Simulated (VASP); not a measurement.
Input of a VASP 6.6.1 run:

File INCAR:

```
SYSTEM = Nb3B5
PREC     = Normal         ! precision mode
ENCUT    = 520            ! plane-wave cutoff, eV
EDIFF    = 1E-5           ! SCF threshold, eV
ISMEAR   = 0              ! smearing method
SIGMA    = 0.15           ! smearing width, eV
LREAL    = Auto         
LASPH    = .True.         ! aspherical terms in the spheres
NELM     = 80             ! most SCF steps
ALGO     = Fast           ! electronic algorithm
ISIF     = 3              ! what is computed and relaxed
LWAVE    = .False.        ! write WAVECAR
LCHARG   = .False.        ! write CHGCAR
GGA      = PE             ! functional
IBRION   = 2              ! ionic algorithm
NSW      = 110            ! ionic steps
EDIFFG   = -0.03          ! ionic threshold
ISYM     = 0            
KPAR     = 2
```

KPOINTS

```
regular mesh
0
Gamma
  5 5 7
  0 0 0
```

POSCAR

```
Nb3B5
1.0
    5.3085917200     -0.0229851500      0.0335307600
   -2.6742015800      4.6149064400      0.0054069200
    0.0199319100      0.0152189800      3.1644028600
Nb B
3 5
Direct
    0.0005717400      0.6877603700      0.0249059300
    0.3327410700      0.3404065900      0.0078777900
    0.6679666700      0.9742319600      0.9978671500
    0.6508358000      0.3204307300      0.4941343900
    0.3470370500      0.6832091500      0.4762477500
    0.9991560000      0.3521023100      0.5034408500
    0.3400419000      0.9983429100      0.4807073300
    0.6612149900      0.6624745900      0.4921125900
```

Potentials or basis: VASP PAW PBE potentials, release 64 (Nb_sv, B).

Launch:

```sh
$ cat potpaw_PBE.64/Nb_sv/POTCAR potpaw_PBE.64/B/POTCAR > POTCAR
$ mpirun -np 2 vasp_std > vasp.out
```

(1) What does it give for the relaxed volume?

(2) Estimate the band gap on the k mesh.

(3) Estimate the relaxed cell.

(4) Estimate the space group after relaxing (to 0.05 Å).

## Answers

(1) 10.16 Å³/atom.

(2) none (metal or under the smearing width).

(3) a = 5.407 Å, b = 5.407 Å, c = 3.210 Å, α = 90.00°, β = 90.00°, γ = 120.00°.

(4) P-62m (No. 189).

Cost: the PBE cell relaxation behind this (8 atoms in its input) took 9.2 min on 2 MPI ranks of Intel Xeon Platinum 8559C (Emerald Rapids). The host was shared, so the time is rough.

Checking the settings:

The output of the VASP run above holds a warning:

```
You have a (more or less) 'small supercell' and for smaller cells
it is recommended to use the reciprocal-space projection scheme!
The real-space optimization is not efficient for small cells and it
is also less accurate ...
Therefore, set LREAL=.FALSE. in the INCAR file.
```

LREAL = Auto evaluates the projectors on a real-space grid. That approximation is meant to save time in large cells, and LREAL = .FALSE. avoids its error.

The run was repeated with this line in the INCAR, and nothing else changed:

```
LREAL = .FALSE.
```

The warning no longer appears.

|  | first run | second run |
| --- | --- | --- |
| relaxed volume per atom (Å³) | 10.16 | 10.17 |
| relaxed length of the first cell vector (Å) | 5.407 | 5.410 |
| relaxed length of the second cell vector (Å) | 5.407 | 5.408 |
| relaxed length of the third cell vector (Å) | 3.210 | 3.211 |

Here the values hardly move, which could only be known by checking.

Both runs used VASP 6.6.1, the later one in a build with local bug fixes. The second took 12 min on one core of an Intel Xeon 6975P-C, on a shared host.
